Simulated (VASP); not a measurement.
Here is a VASP 6.6.1 calculation.

Contents of INCAR:

```
SYSTEM = Zr5Ti3
PREC     = Accurate       ! precision mode
ENCUT    = 400            ! plane-wave cutoff, eV
EDIFF    = 1E-6           ! SCF threshold, eV
ISMEAR   = -1             ! smearing method
SIGMA    = 0.2568         ! smearing width, eV
LREAL    = Auto         
LASPH    = .TRUE.         ! aspherical terms in the spheres
NELM     = 120            ! most SCF steps
ALGO     = Normal         ! electronic algorithm
ISIF     = 2              ! what is computed and relaxed
LWAVE    = .FALSE.        ! write WAVECAR
LCHARG   = .TRUE.         ! write CHGCAR
GGA      = PE             ! functional
LELF     = .TRUE.         ! ELF
LVHAR    = .TRUE.       
NBANDS   = 162            ! bands
ISYM     = -1           
GGA_COMPAT= .FALSE.
```

File KPOINTS:

```
explicit points
1
Reciprocal
  0.25000000   0.25000000   0.25000000 1
```

POSCAR

```
Zr5Ti3
1.0
    8.0883500000     -0.0717440000      0.2860350000
   -0.0717440000      7.8939330000     -0.0068350000
    0.2860350000     -0.0068350000      8.1197920000
Zr Ti
15 9
Direct
    0.7122234126      0.0680907348      0.3948707770
    0.0228195541      0.4962787831      0.8598824791
    0.8874142517      0.8418494014      0.8266456216
    0.2225983756      0.1555370695      0.8137685263
    0.1259464690      0.0607287825      0.2857405686
    0.6138770241      0.7222007536      0.5643552110
    0.4959976190      0.1218598839      0.1117638522
    0.9652762340      0.4345022322      0.1901582005
   -0.0167694362      0.1711755862      0.5518236958
    0.0557853756      0.7923715650      0.0622939959
    0.6906826783      0.4252824720      1.0124363267
    0.3005566678      0.4362162572      0.1439312499
    0.4280602320      0.5312087072      0.7815933712
    0.7811292356      0.3981045351      0.6541610602
    0.4158195031      0.0888034182      0.4242398130
    0.3832349152      0.7959402697      0.9498691164
    0.2074896262      0.8499737879      0.5798094675
   -0.0424272218      0.7374677795      0.4538609194
    0.8646644176      0.1302307629      0.0244964207
    0.1658354179      0.4736182845      0.5146026459
    0.3817988081      0.7228835266      0.3049527730
    0.6962226452      0.8052377373      0.0863130183
    0.5068495246      0.4428760391      0.3566009270
    0.5956462928      0.1224242599      0.8188526359
```

Potentials or basis: VASP PAW PBE potentials, release 64 (Zr_sv, Ti_sv).

The run is started by

```bash
$ cat potpaw_PBE.64/Zr_sv/POTCAR potpaw_PBE.64/Ti_sv/POTCAR > POTCAR
$ mpirun -np 1 vasp_std > vasp.out
```

(1) What does it give for the pressure?

(2) Estimate the largest force.

## Answers

(1) 4.4 GPa.

(2) 4.432 eV/Å.

Caveat: the atoms stand as in a frame of molecular dynamics.

Time and hardware: the PBE single point behind this (24 atoms in its input) took 5.9 min on one MPI rank of Intel Xeon Platinum 8375C (Ice Lake). The host was shared with other jobs, which can slow a run.

A closer look at the VASP input:

There is a warning in the output of the VASP run above:

```
Your highest band is occupied at some k-points! Unless you are
performing a calculation for an insulator or semiconductor, without
unoccupied bands, you have included TOO FEW BANDS!! Please increase
the parameter NBANDS in file INCAR to ensure that the highest band
is unoccupied at all k-points. It is always recommended to include
a few unoccupied bands to accelerate the convergence of
molecular-dynamics runs (even for insulators or semiconductors),
since the presence of unoccupied bands improves wavefunction
prediction and helps to suppress 'band-crossings'.
```

With 162 bands the highest one wasn't always empty. A run without an empty band can't tell whether further states should be occupied, and if they should, its results are off.

So the calculation was run again with this line in the INCAR, all else as before:

```
NBANDS = 227
```

The warning no longer appears.

|  | first run | second run |
| --- | --- | --- |
| energy per atom, σ → 0 (eV) | -7.6953 | -7.6920 |
| pressure (GPa) | 4.44 | 4.50 |
| largest force on an atom (eV/Å) | 4.432 | 4.436 |

With the change the energy per atom rises by 0.0033 eV. As far as this setting goes, the second run's values are the better ones. The other settings and the input cell are as before, and weren't tested.

Both runs used VASP 6.6.1, the later one in a build with local bug fixes that don't change this comparison. The second took 237 s on one core of an Intel Xeon 6975P-C, on a shared host.
